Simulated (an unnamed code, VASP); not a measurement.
## Gd6N: VASP beside the unnamed code

```
Gd N
1.0
     0.00000    4.64754    4.64754
     4.64754    0.00000    4.64754
     4.64754    4.64754    0.00000
Gd N
6 1
Direct
  0.00029 0.49971 0.49971
  0.49971 0.00029 0.00029
  0.49971 0.00029 0.49971
  0.00029 0.49971 0.00029
  0.49971 0.49971 0.00029
  0.00029 0.00029 0.49971
  0.50000 0.50000 0.50000
```

Alike in both runs: functional PBE; k mesh 3 × 3 × 3; occupations gaussian, width 0.2 eV; collinear spin.

The unnamed code relaxed the structure, and its values are those at the end. VASP's run is a single point on that final structure, the one shown.

```csv
,VASP,unnamed code
version,VASP 6.6.1,unnamed code
potentials or method,"VASP PAW PBE potentials, release 64 (Gd, N), cutoff 520 eV","scalar-relativistic, plane waves, PAW"
valence electrons in the cell,113,113
```

|  | VASP | unnamed code | unnamed code less VASP |
| --- | --- | --- | --- |
| gap on the k mesh at the Fermi level (eV) | none | none | - |
| pressure (GPa) | 4.3 | 0.4 | -3.82 |
| rms of the force components (eV/Å) | 0.019 | 0.018 | -0.0002 |
| net moment per atom (μB) | 3.86 | 6.67 | +2.809 |
| size of the moment on the site where the two differ most (μB) | 5.82 | 7.41 | +1.589 |

The net moments are unlike, so the other rows may belong to different states. Site moments also hang on the region over which each program counts them. A gap of «none» marks a metal or a gap that the smearing closes.

The k mesh is coarse, so the values compare programs but aren't converged. Spin-orbit coupling is off throughout. Noted on VASP's run: too few bands were computed for a metal, which may touch its energy and stress.

Run times:

|  | VASP | unnamed code |
| --- | --- | --- |
| wall time | not given | 81 s |
| run on | 1 core | 1 thread |
| processor | Intel Xeon Platinum 8488C (Sapphire Rapids) | Intel Xeon Platinum 8259CL (Skylake/Cascade Lake) |
| launch command | `mpirun -np 1 vasp_std > vasp.out` | `dft run input.yaml --threads 1 --pin off --max-ram 2560MiB --backend cpu --events-out ev --progress --plain --runs-dir out` |

Each time is that of a single run on a host shared with other jobs, which can slow it. The unnamed code's time covers its whole relaxation, of 4 steps. The unnamed code was a development build.

A second look at the settings:

There is a warning in the output of the VASP run above:

```
Your highest band is occupied at some k-points! Unless you are
performing a calculation for an insulator or semiconductor, without
unoccupied bands, you have included TOO FEW BANDS!! Please increase
the parameter NBANDS in file INCAR to ensure that the highest band
is unoccupied at all k-points. It is always recommended to include
a few unoccupied bands to accelerate the convergence of
molecular-dynamics runs (even for insulators or semiconductors),
since the presence of unoccupied bands improves wavefunction
prediction and helps to suppress 'band-crossings'.
```

With 70 bands the highest one wasn't always empty. A run without an empty band can't tell whether further states should be occupied, and if they should, its results are off.

The run was repeated with this line in the INCAR, all else as before:

```
NBANDS = 98
```

The warning no longer appears.

|  | first run | second run |
| --- | --- | --- |
| energy per atom, σ → 0 (eV) | -9.3274 | -10.5356 |
| pressure (GPa) | 4.26 | 0.37 |
| size of the cell's net moment (μB) | 27.00 | 46.66 |
| largest force on an atom (eV/Å) | 0.035 | 0.035 |

With the change the energy per atom falls by 1.2082 eV and the net moment rises by 19.66 μB. The two runs also end with different moments, so these changes may include one of magnetic state.

Both runs used VASP 6.6.1, the later one in a build with local bug fixes that don't change this comparison.
